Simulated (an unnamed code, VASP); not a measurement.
# Cross-check of GeF2 between VASP and the unnamed code, part 2 of 2

One calculation is typed for both programs; each brings its own data sets. How far apart do they land? Of the first pair: The structure shown is the end of the unnamed-code relaxation below.

VASP 6.6.1 and the unnamed code.

So far. Step 4 (Comparison): The largest component of a force difference here is 9 meV/Å. A gap on the mesh is an upper bound, since the band edges may lie between its points. Where the cell holds vacuum, a pressure given here is an average over it and none of the material.

### 5. The unnamed code: relaxation, PBE

Level of this step: the unnamed code beside VASP: Kohn-Sham DFT, plane waves, PBE (unnamed code).

The two programs are compared at the cell with which this relaxation starts, whose forces are those of its first step.

The structure compared here is the start of the unnamed-code relaxation; VASP solves that cell, so the two are compared at the walk's first step.

input.yaml

```yaml
crystal:
  lattice:
    - [3.3, 0.0, 0.0]
    - [-1.65, 2.85788, 0.0]
    - [0.0, 0.0, 20.0]
  atoms:
    - { symbol: Ge, position: [0.0, 0.0, 0.5] }
    - { symbol: F, position: [0.333333, 0.666667, 0.5475] }
    - { symbol: F, position: [0.666667, 0.333333, 0.4525] }
  periodic: [true, true, false]
kpoints:
  mp_grid: { grid: [9, 9, 1] }
hamiltonian:
  xc: pbe
  pseudopotentials: { kind: paw, paw: { folder: soft_1 } }
scf:
  occupations: { method: gaussian, width: 0.1 }
output:
  forces: true
  stress: true
  eigenvalues: true
relax:
  adjacent_minimum: "off"
  f_tol: 0.05
  max_steps: 80
  cell: { stress_2d_tol: 0.02 }
```

Run with:

```
$ dft run input.yaml --threads 4 --pin off --max-ram 16384MiB --backend cpu --events-out ev --progress --plain --runs-dir out
```

Numbers of over 12 decimals in the logs are rounded to 6 here.

The program printed:

```text
[...]
° read free of the cell's end (the report's vacuum.weakly_bound_levels)
--- Relaxed structure (8 steps of the walk, 8 accepted, 3 SCFs on fresh bases) ---
[...]
cell:  # Å, volume = 308.6015 Å³
    - [3.593181, 0, 0]
    - [-1.796591, 3.111786, 0]
    - [0, 0, 27.6]
  atoms:
    - { symbol: Ge, position: [0, 0, 0.362319] }
    - { symbol: F, position: [0.333333, 0.666667, 0.397691] }
    - { symbol: F, position: [0.666667, 0.333333, 0.326947] }
[key lines of the parts left out:]
SCF converged after 6 iterations
Free energy (F): -5911.725132 eV
Fermi energy:    -5.525861 eV
P = ½ c Tr σ = 0.0014 N/m
```

The job ended after 13 s (4 threads of Arm Neoverse V1, shared host; peak memory 0.58 GiB).

### 6. VASP: single point, PBE, start cell, pair 2

The same cell, functional, mesh and smearing now go to VASP, with its own data sets.

INCAR

```
SYSTEM = GeF2
PREC = Accurate
ENCUT = 520
EDIFF = 1E-06
NELM = 120
ISMEAR = 0
SIGMA = 0.1
LREAL = .FALSE.
ALGO = Normal
GGA = PE
NBANDS = 20
LORBIT = 11
LWAVE = .FALSE.
LCHARG = .FALSE.
ISIF = 2
LDIPOL = .TRUE.
IDIPOL = 3
DIPOL = 0.5 0.5 0.362
LVHAR = .TRUE.
LASPH = .TRUE.
GGA_COMPAT = .FALSE.
EFERMI = MIDGAP
NELMDL = -8
KPAR = 2
```

POSCAR

```
GeF2
1.0
    3.2999980000      0.0000000000      0.0000000000
   -1.6499990000      2.8578820000      0.0000000000
    0.0000000000      0.0000000000     27.6000000000
Ge F
1 2
Direct
    0.0000000000      0.0000000000      0.3623188406
    0.3333333333      0.6666666667      0.3967391304
    0.6666666667      0.3333333333      0.3278985507
```

KPOINTS

```
Automatic mesh
0
Gamma
9 9 1
0 0 0
```

The projector-augmented-wave data sets are Ge_d and F (PBE family, release 64).

Run with:

```
$ mpirun -np 2 vasp_std
```

The program printed:

```text
[... set-up lines as in an earlier step ...]
 entering main loop
       N       E                     dE             d eps       ncg     rms          rms(c)
DAV:   1     0.284011706484E+03    0.28401E+03   -0.12724E+04   512   0.139E+03
DAV:   2     0.317009344316E+02   -0.25231E+03   -0.24030E+03   652   0.331E+02
DAV:   3    -0.131691862317E+02   -0.44870E+02   -0.43191E+02   656   0.156E+02
DAV:   4    -0.144447642168E+02   -0.12756E+01   -0.12737E+01   624   0.314E+01
[...]
DAV:  22    -0.130903729678E+02   -0.18853E-05   -0.17712E-08   516   0.113E-03    0.256E-04
DAV:  23    -0.130903751537E+02   -0.21859E-05   -0.43545E-08   476   0.112E-03    0.168E-04
DAV:  24    -0.130903755280E+02   -0.37430E-06   -0.50802E-09   448   0.831E-04
   1 F= -.13090376E+02 E0= -.13090376E+02  d E =-.179222E-39
```

OUTCAR, selected parts (step 6):

```text
  Total        7.3901589      7.3901584      2.9982270      0.0000000      0.0000000      0.0000000
  in kB       45.4880486     45.4880455     18.4547446      0.0000000      0.0000000      0.0000000
  external PRESSURE =      36.4769462 kB  Pullay stress =       0.0000000 kB

 POSITION                                       TOTAL-FORCE (eV/Angst)
 -----------------------------------------------------------------------------------
      0.00000      0.00000     10.00000         0.000000      0.000000      0.000000
     -0.00000      1.90525     10.95000        -0.000000      0.000000      1.628201
      1.65000      0.95263      9.05000         0.000000     -0.000000     -1.628201
 -----------------------------------------------------------------------------------
    total drift:                                0.000000      0.000000      0.000039

  FREE ENERGIE OF THE ION-ELECTRON SYSTEM (eV)
  ---------------------------------------------------
  free  energy   TOTEN  =       -13.0903755280 eV

  energy  without entropy=      -13.0903755280  energy(sigma->0) =      -13.09037553

[... 1 part as in an earlier step ...]

[... 2 further parts left out ...]
[key lines of the parts left out:]
E-fermi :  -3.1260
```

The run ends at a pressure of 3.65 GPa, with forces up to 1.6 eV/Å.

### 7. Differences

What differs besides the data sets and the points named for the pairs above, as far as they apply: the unnamed code takes its cutoff from its data sets, VASP runs at 520 eV. Total energies have different zeros and are not compared.

Forces (eV/Å; atoms numbered as in POSCAR):

```tsv
atom	unnamed code x, y, z	VASP x, y, z
Ge1	0.000, 0.000, 0.000	0.000, 0.000, 0.000
F2	0.000, 0.000, 1.603	0.000, 0.000, 1.628
F3	0.000, 0.000, -1.603	0.000, 0.000, -1.628
```

The forces differ by 12 meV/Å r.m.s., which is 1.5 % of the r.m.s. force of 0.768 eV/Å (both taken over all components). Where the cell holds vacuum, a pressure given here is an average over it and none of the material.

### 8. The unnamed code: relaxation, PBE

This run makes the geometry at which the two programs are then compared.

The structure compared here is the end of the unnamed-code relaxation.

This is the run of step 5 again, met here at its other cell.

### 9. VASP: single point, PBE, relaxed cell, pair 3

The same cell, functional, mesh and smearing now go to VASP, with its own data sets.

INCAR is that of step 6.

POSCAR

```
GeF2
1.0
    3.5931813012      0.0000000000      0.0000000000
   -1.7965906506      3.1117862873      0.0000000000
    0.0000000000      0.0000000000     27.6000000000
Ge F
1 2
Direct
    0.0000000000      0.0000000000      0.3623188406
    0.3333333333      0.6666666667      0.3976909481
    0.6666666667      0.3333333333      0.3269467331
```

KPOINTS is that of step 6.

Run with:

```
$ mpirun -np 2 vasp_std
```

The program printed:

```text
[... set-up lines as in an earlier step ...]
 entering main loop
       N       E                     dE             d eps       ncg     rms          rms(c)
DAV:   1     0.272314855484E+03    0.27231E+03   -0.12415E+04   548   0.131E+03
DAV:   2     0.323258549557E+02   -0.23999E+03   -0.22958E+03   664   0.300E+02
DAV:   3    -0.143115343358E+02   -0.46637E+02   -0.45631E+02   640   0.150E+02
[... 20 cycles as in an earlier step ...]
   1 F= -.13724741E+02 E0= -.13724741E+02  d E =-.503291E-81
```

Parts of OUTCAR (step 9):

```text
[... 6 parts as in an earlier step ...]

[... 1 further part left out ...]
[key lines of the parts left out:]
E-fermi :  -4.3636
```

The run ends at a pressure of -0.02 GPa, with forces up to 0.0088 eV/Å.

### 10. Side by side

Both answers:

```tsv
quantity	unnamed code	VASP	difference
gap on the k mesh (eV)	2.695	2.691	+0.005
```

The largest component of a force difference here is 9 meV/Å. A gap on the mesh is an upper bound, since the band edges may lie between its points. Where the cell holds vacuum, a pressure given here is an average over it and none of the material.

### 11. Results

| Quantity | Value |
| --- | --- |
| difference in gap on the k mesh (single point, PBE, relaxed cell, pair 1) | 0.0045 eV |
| r.m.s. force difference (single point, PBE, start cell, pair 2) | 1.5 % of the r.m.s. force |
| difference in gap on the k mesh (single point, PBE, relaxed cell, pair 3) | 0.0045 eV |

In words: The r.m.s. force difference is 1.5 % of the r.m.s. force (single point, PBE, start cell, pair 2), within the 3 % picked in this series as the mark of a large difference. Pairs 1 and 3 hold one cell, so they aren't independent. 4 further pairs of this series are not shown here. Such differences can come from data sets, numerical settings and the points named under the comparisons, not from the functional's error against experiment.

[Lines on the potential files, build, host, timing and source positions are cut from VASP's logs without a mark.]

[Logs are printed without paths, hosts, clocks, repeated set-up lines and the standing remarks that a program may print on its own settings, such as how far it seeks lower states.]

[Hosts, paths, dates, database ids (printed as entryN), source tags and the programs' standing remarks are cut or masked in the printed files.]

[VASP runs that did not converge can be left out without a line of their own.]
